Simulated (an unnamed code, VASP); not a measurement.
**Cross-check of GeSe2 between VASP and the unnamed code**

Aim: how closely do two programs agree when they are given the same cell, functional and k mesh? The cell is taken from a series of runs on this material, whose earlier steps may have relaxed, scaled, displaced or heated it; both programs get it as it stands.

Method: plane waves, with VASP 6.6.1 beside it; PBE, in the unnamed code.

## Step 1: Starting point

The cell holds 3 atoms: 1 Ge and 2 Se. Its edges and angles: a = 3.534 Å, b = 3.455 Å, c = 30.460 Å, α = 90.0°, β = 90.0°, γ = 120.8°. Vacuum lies along c.

## Step 2: unnamed code: zone-centre phonons, PBE

The unnamed code runs on its PAW soft_1 files.

Second derivatives magnify differences that forces hide, and they need a tight electronic threshold.

The input, input.yaml:

```yaml
crystal:
  lattice:
    - [3.5341328992, 0.0, 0.0]
    - [-1.7670664496, 2.968829405, 0.0]
    - [0.0, 0.0, 30.46]
  atoms:
    - { symbol: Ge, position: [0.3324347157, 0.6648694315, 0.3282994091] }
    - { symbol: Se, position: [0.6671159755, 0.334231951, 0.384090864] }
    - { symbol: Se, position: [0.6671159755, 0.334231951, 0.2725079542] }
  periodic: [true, true, false]
kpoints:
  mp_grid: { grid: [15, 15, 1] }
hamiltonian:
  xc: pbe
  pseudopotentials: { kind: paw, paw: { folder: soft_1 } }
scf:
  occupations: { method: methfessel_paxton, width: 0.2 }
output:
  eigenvalues: true
phonons:
  method: dfpt
```

The run is started by

```console
dft run input.yaml --threads 4 --pin off --max-ram 16384MiB --backend cpu --events-out ev --progress --plain --runs-dir out
```

Numbers of over 12 decimals in the logs are rounded to 6 here.

The program printed:

```text
Warning: crystal.symmetry: narrowed to the stabiliser of the run's FFT grids — unitary ops 4 → 2. A phonons.method: dfpt run fills in the rows of the dynamical matrix that it does not solve by its symmetry operations, which is exact only for operations that map its FFT grids onto themselves: filled in by any other, the frequencies could depend on the order in which like atoms are typed, or, by more than the grids' own error, on where the crystal sits among the grids' points. Excluded: 2 operations. The run can therefore solve more perturbations, solve them on more k-points, or both, and cost more. [rest of the remark cut]
Engine: dft, aarch64-unknown-linux-gnu
Pseudopotentials: kind: paw
Pseudopotential: Ge, paw, valence charge 14, recommended cutoff 420 eV (normal), soft_1/Ge.paw
Pseudopotential: Se, paw, valence charge 16, recommended cutoff 420 eV (normal), soft_1/Se.paw
Functional definition: PBE
  parameter kappa = 0.804
  parameter beta = 0.066725
  exchange = pbe_x(kappa = kappa, mu = beta*pi^2/3)
  correlation = pbe_c(beta = beta)
Crystal: 3 atoms, lattice volume = 319.594 Å³
Basis set: ecut = 420 eV, 6225 PW (Γ), exchange–correlation on 48×48×432 points (8 copies of the dense FFT grid, shifted against one another)
Bands: 28, of which v1, the nominal top of the filled ones, is band 23 counted from 1 (22 counted from 0)
Symmetry: 4 space group operations
k-points: 64 of 225 (irreducible under 2 space group operations, time reversal used)
Non-local potential: Ge, projectors of the file, l = 0: 2, l = 1: 2, l = 2: 3, l = 3: 1
Non-local potential: Se, projectors of the file, l = 0: 2, l = 1: 2, l = 2: 3, l = 3: 1
PAW form: soft (Blöchl's): semilocal exchange-correlation on the pseudo side does not see the compensation charge
PAW one-centre angular grid: Ge, 590 points (default); XC on 64 Gauss nodes
PAW one-centre angular grid: Se, 590 points (default); XC on 64 Gauss nodes
Initial density: superposition of atomic densities (neutral atoms: chi_scale 0, normalization atom)
Initial wavefunctions: pseudopotential atomic-orbital guess
Functional: x = pbe(κ = 0.804, μ = 0.219515), c = pbe(β = 0.066725)
iter 1 solved again at ethr=1.13e-3 eV; its pass at ethr=3.10e-3 eV (dr2=5.20e-1 eV) is discarded
SCF iter   1: F=—  HF=-15232.778535 eV  |F-HF|=—  |Δ(HF+E_count)|=         —  Δρ=1.27e-2  dr2=5.23e-1  ethr=1.13e-3  ⟨swp⟩=1.8  Hψ=12773  notcnv=0
preconditioner: auto → LDOS  [metal: Δε(μ)=0.067 eV  Ē_g=9.834 eV  σ=0.200 eV  W_gap=0.28  n_scr=18 (ndim 8)  ℏωp=8.3 eV  f_vac=0.761  D(μ)=1.38/eV (n_scr^D=8)  β→1.0]
SCF iter   2: F=—  HF=-15232.674763 eV  |F-HF|=—  |Δ(HF+E_count)|=   1.04e-1  S|Δr|=    0.00e0  Δρ=3.99e-3  dr2=6.85e-2  ethr=1.13e-3  ⟨swp⟩=3.9  Hψ=3581  notcnv=0
SCF iter   3: F=—  HF=-15232.660939 eV  |F-HF|=—  |Δ(HF+E_count)|=   1.38e-2  S|Δr|=    0.00e0  Δρ=1.52e-3  dr2=1.21e-2  ethr=1.49e-4  ⟨swp⟩=3.2  Hψ=4351  notcnv=0  defer=19
SCF iter   4: F=—  HF=-15232.655183 eV  |F-HF|=—  |Δ(HF+E_count)|=   5.76e-3  S|Δr|=    0.00e0  Δρ=5.22e-4  dr2=1.23e-3  ethr=2.64e-5  ⟨swp⟩=2.6  Hψ=2815  notcnv=0  defer=19
SCF iter   5: F=—  HF=-15232.654819 eV  |F-HF|=—  |Δ(HF+E_count)|=   3.64e-4  S|Δr|=    0.00e0  Δρ=1.18e-4  dr2=7.50e-5  ethr=2.67e-6  ⟨swp⟩=3.4  Hψ=3901  notcnv=0  defer=19
SCF iter   6: F=—  HF=-15232.654789 eV  |F-HF|=—  |Δ(HF+E_count)|=   3.01e-5  S|Δr|=    0.00e0  Δρ=3.31e-5  dr2=4.61e-6  ethr=1.63e-7  ⟨swp⟩=2.9  Hψ=2853  notcnv=0  defer=19
SCF iter   7: F=—  HF=-15232.654827 eV  |F-HF|=—  |Δ(HF+E_count)|=   3.83e-5  S|Δr|=    0.00e0  Δρ=6.47e-6  dr2=1.31e-7  ethr=1.00e-8  ⟨swp⟩=3.0  Hψ=3209  notcnv=0  defer=19
SCF iter   8: F=—  HF=-15232.654827 eV  |F-HF|=—  |Δ(HF+E_count)|=   3.18e-7  S|Δr|=    0.00e0  Δρ=1.57e-6  dr2=1.76e-8  ethr=2.85e-10  ⟨swp⟩=3.7  Hψ=4028  notcnv=0  defer=19
SCF iter   9: F=—  HF=-15232.654827 eV  |F-HF|=—  |Δ(HF+E_count)|=   1.59e-8  S|Δr|=    0.00e0  Δρ=5.38e-7  dr2=1.22e-9  ethr=3.84e-11  ⟨swp⟩=3.2  Hψ=3532  notcnv=0  defer=19
SCF iter  10: F=—  HF=-15232.654827 eV  |F-HF|=—  |Δ(HF+E_count)|=   5.41e-9  S|Δr|=    0.00e0  Δρ=1.33e-7  dr2=6.36e-11  ethr=2.66e-12  ⟨swp⟩=3.0  Hψ=3667  notcnv=0  defer=19
SCF iter  11: F=-15232.654827 eV  HF=-15232.654827 eV  |F-HF|=2.51e-10  |Δ(HF+E_count)|=   2.40e-9  S|Δr|=    0.00e0  Δρ=2.67e-8  dr2=2.76e-12  ethr=1.00e-12  ⟨swp⟩=14.9  Hψ=12412  notcnv=0
SCF 1 converged in 11 iterations: F = -15232.654827 eV  dr2 = 2.76e-12
  greatest PAW one-centre occupation: 1.000 electrons in one spin orbital (limit 2), on the Se atom at site 2 (counted from 0), in its partial waves of l = 2
DFPT response loops at Γ: preconditioner auto → none (partly filled bands, converged f_vac=0.764); β = 0.50; Broyden in place of MSR1
SCF converged after 11 iterations
Stability not checked: this state was not tested for a lower state beside it, because cold or Methfessel-Paxton smearing, or corrected tetrahedra, fill the levels in a way that the test cannot read (fill_not_monotonic; see scf.lower_state_search)
Free energy (F): -15232.654827 eV
Harris-Foulkes:  -15232.654827 eV  (|F-HF|=2.51e-10)
Internal energy: -15232.657811 eV  (E = F + TS)
E sigma→0 (E₀):  -15232.655573 eV
Entropy (-TS):   0.002984 eV (0.995 meV/atom)
Fermi energy:    -5.500719 eV
Step filling:    the computed levels leave a gap of 0.0319 eV = 0.2 smearing widths at the electron count; against every level under it full and every level over it empty, smearing changes F+E_penalty+E_count by +1.775 meV and its σ→0 estimate by +1.029 meV
--- Per-component energies (eV) ---
  E_band       = -1541.297502
  E_kinetic    = 312.330168
  E_local      = -114811.281187  (includes V_loc(G=0)·N_el)
  E_nonlocal   = -490.550861
  E_hartree    = 57180.230265
  E_xc         = -240.607912
  E_vxc        = -244.163067  (∫ρ·V_xc dr)
  E_paw        = -6273.610836  (= ΣΔE_a)
  E_vpaw       = -668.092131  (= ΣTr[D̂ρ^β])
  E_aug_tail   = -0.000736  (compensation charges beyond the density's cutoff)
  E_ewald      = 49090.833291
  E_smearing   = 0.002984  (= −TS)
  E_closure    = -0.000000  (closes the sum)
  Σ components = -15232.654827   (vs F -15232.654827, Δ=0.00e0)
--- Band table (eV; the first three rows and the last of 64) ---
  k-point 0: bands = [... 19 lower, -5.8953, -5.6804, -4.9132, -4.7306, -4.7073, -1.4867 (-1.4867°), -1.2325 (-1.2326°), -1.1977, ... 1 higher]
  k-point 1: bands = [... 19 lower, -6.3530, -6.0311, -5.1357, -4.9844, -4.2919, -1.4614 (-1.4614°), -1.3597 (-1.3597°), -0.9686, ... 1 higher]
  k-point 2: bands = [... 19 lower, -7.4277, -6.3690, -6.0058, -5.1752, -4.0200, -1.8843, -1.0821 (-1.0821°), -0.5266, ... 1 higher]
  k-point 63: bands = [... 19 lower, -9.5623, -9.1850, -7.2754, -6.3043, -4.9444, -2.5656, -0.4823, -0.1324, ... 1 higher]
  ° read free of the cell's end (the report's vacuum.weakly_bound_levels)
--- Phonons (Γ-DFPT): 9 representative perturbations + reference, on 64 of 225 k-points (Σ response iterations 32) ---
  ASR residual: 5.113e-5 → 0.000e0 eV/Å²; symmetrization residual: 1.591e-5 eV/Å²
  The last average, over the group as it would stand without the narrowing to the FFT grids, took up to 3.985e-5 eV/Å² of the zone centre's force constants
  ASR residual per site (eV/Å²): 3.50e-5 5.11e-5 5.09e-5
  Γ frequencies (cm⁻¹): -76.20 -72.12 0.00 0.00 0.00 132.88 139.96 164.31 172.18
  non-analytic LO–TO correction: not included (Born effective charges unavailable; polar crystals: no LO–TO splitting at Γ)
```

Run time: 2.3 min. Hardware: 4 threads of Arm Neoverse V1, shared host; peak memory 2.1 GiB.

Reading the cycles: dr2 is the Hartree energy of the density residual (eV), the measure of convergence; HF is the Harris–Foulkes estimate of the energy, which meets the free energy F at convergence.

[end of part 1 of 2]

[Lines on the potential files, build, host, timing and source positions are cut from VASP's logs without a mark.]

[Logs are printed without paths, hosts, clocks, repeated set-up lines and the standing remarks that a program may print on its own settings, such as how far it seeks lower states.]

[Hosts, paths, dates, database ids (printed as entryN), source tags and the programs' standing remarks are cut or masked in the printed files.]

[VASP runs that did not converge can be left out without a line of their own.]
